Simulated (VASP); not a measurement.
Write the native input for VASP 6.6.1 that does the following.

- Task: single point
- Functional: PBE
- Potentials or basis: VASP PAW PBE potentials, recommended
- Cutoff: 200 eV
- k mesh: 6 × 6 × 6
- Occupations: gaussian, width 0.02 eV
- Spin: no spin polarisation
- Potential folders: In In_d, Sb Sb

The structure of InSb lies in POSCAR:

```
InSb
1.0
    0.0000000000      3.2391000000      3.2391000000
    3.2391000000      0.0000000000      3.2391000000
    3.2391000000      3.2391000000      0.0000000000
In Sb
1 1
Direct
    0.0000000000      0.0000000000      0.0000000000
    0.2500000000      0.2500000000      0.2500000000
```

These files were run (other wordings do the same):

INCAR

```
SYSTEM = InSb
ALGO = Normal ; EDIFF = 1E-7
ENCUT = 200 ; GGA = PE
ISIF = 2 ; ISMEAR = 0
LASPH = .TRUE. ; LCHARG = .FALSE.
LREAL = .FALSE. ; LWAVE = .FALSE.
NBANDS = 16 ; NELM = 80
PREC = Accurate ; SIGMA = 0.02
```

KPOINTS

```
k-points
0
G
  6 6 6
  0 0 0
```

Potentials or basis: VASP PAW PBE potentials, recommended.

Command:

```console
$ cat potpaw_PBE.64/In_d/POTCAR potpaw_PBE.64/Sb/POTCAR > POTCAR
$ mpirun -np 1 vasp_std > vasp.out
```

Results of the run:

* Pressure: -5.0 GPa

Wall time 3.8 s on 1 thread of Intel(R) Xeon(R) 6975P-C (Granite Rapids), on a shared host, peak memory 0.13 GiB.

A closer look at the VASP input:

There is a fault in the input of the VASP run above. ENCUT = 200 eV lies below the default cutoff (ENMAX) of the In_d potential. An incomplete basis shows most in the stress, where it acts as a false pressure (Pulay stress), and so also in a relaxed cell. The usual choice for stresses is about 1.3 times the largest ENMAX.

The run was repeated with this line in the INCAR, all else as before:

```
ENCUT = 320
```

|  | first run | second run |
| --- | --- | --- |
| pressure (GPa) | -5.01 | 2.96 |

With the change the pressure rises by 7.97 GPa. As far as this setting goes, the second run's values are the better ones. The other settings and the input cell are as before, and weren't tested.

Both runs used VASP 6.6.1, the later one in a build with local bug fixes that don't change this comparison. The second took 8.1 s on one core of an Intel Xeon 6975P-C, on a shared host.
